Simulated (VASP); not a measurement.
Wanted: the native input for a VASP 6.6.1 run.

```
Task                   : relaxation of cell and atoms
Functional             : PBEsol
Potentials or basis    : VASP PAW PBE potentials, release 64 (Cd)
Cutoff                 : 500 eV
k mesh                 : 6 × 6 × 6
Occupations            : fermi-dirac, width 0.1 eV
Spin                   : no spin polarisation
Dipole correction      : no
Further INCAR settings : ALGO = Normal; EDIFF = 1e-07; IBRION = 2; EDIFFG = -0.02; NSW = 80; ISIF = 3
```

The structure of Cd lies in POSCAR:

```
Cd
1.0
    4.4200000000      0.0000000000      0.0000000000
    0.0000000000      4.4200000000      0.0000000000
    0.0000000000      0.0000000000      4.4200000000
Cd
4
Direct
    0.0000000000      0.0000000000      0.0000000000
    0.0000000000      0.5000000000      0.5000000000
    0.5000000000      0.0000000000      0.5000000000
    0.5000000000      0.5000000000      0.0000000000
```

The input as run:

INCAR

```
SYSTEM = Cd
ALGO = Normal
EDIFF = 1E-7
EDIFFG = -0.02
ENCUT = 500
GGA = PS
GGA_COMPAT = .FALSE.
IBRION = 2
ISIF = 3
ISMEAR = -1
LASPH = .TRUE.
LCHARG = .FALSE.
LREAL = .FALSE.
LWAVE = .FALSE.
NELM = 120
NELMIN = 4
NSW = 80
PREC = Accurate
SIGMA = 0.1
```

KPOINTS

```
k-points
0
G
  6 6 6
  0 0 0
```

Potentials or basis: VASP PAW PBE potentials, release 64 (Cd).

The run is started by

```console
$ cat potpaw_PBE.64/Cd/POTCAR > POTCAR
$ mpirun -np 1 vasp_std > vasp.out
```

Results of the run:

- Relaxed volume: 21.09 Å³/atom
- Relaxed cell: a = 4.386 Å, b = 4.386 Å, c = 4.386 Å, α = 90.00°, β = 90.00°, γ = 90.00°
- Space group after relaxing (to 0.05 Å): Fm-3m (No. 225)
- Energy gained by relaxing: 1.8 meV/atom
- Ionic steps: 2
- Pressure after relaxing: 0.0 GPa

Caveat: the PAW data sets were made with another functional, which shifts forces and pressure a little.

It took 25 s on 1 thread of Intel(R) Xeon(R) 6975P-C (Granite Rapids), on a shared host, peak memory 0.19 GiB.

Checking the settings:

The output of the VASP run above holds a warning:

```
Your highest band is occupied at some k-points! Unless you are
performing a calculation for an insulator or semiconductor, without
unoccupied bands, you have included TOO FEW BANDS!! Please increase
the parameter NBANDS in file INCAR to ensure that the highest band
is unoccupied at all k-points. It is always recommended to include
a few unoccupied bands to accelerate the convergence of
molecular-dynamics runs (even for insulators or semiconductors),
since the presence of unoccupied bands improves wavefunction
prediction and helps to suppress 'band-crossings'.
```

With 28 bands the highest one wasn't always empty. A run without an empty band can't tell whether further states should be occupied, and if they should, its results are off.

The run was repeated with this line in the INCAR, all else as before:

```
NBANDS = 40
```

The warning no longer appears.

|  | first run | second run |
| --- | --- | --- |
| relaxed volume per atom (Å³) | 21.09 | 21.09 |
| relaxed length of the first cell vector (Å) | 4.386 | 4.386 |

Here the values hardly move, which could only be known by checking.

Both runs used VASP 6.6.1, the later one in a build with local bug fixes. The second took 42 s on one core of an Intel Xeon 6975P-C, on a shared host.
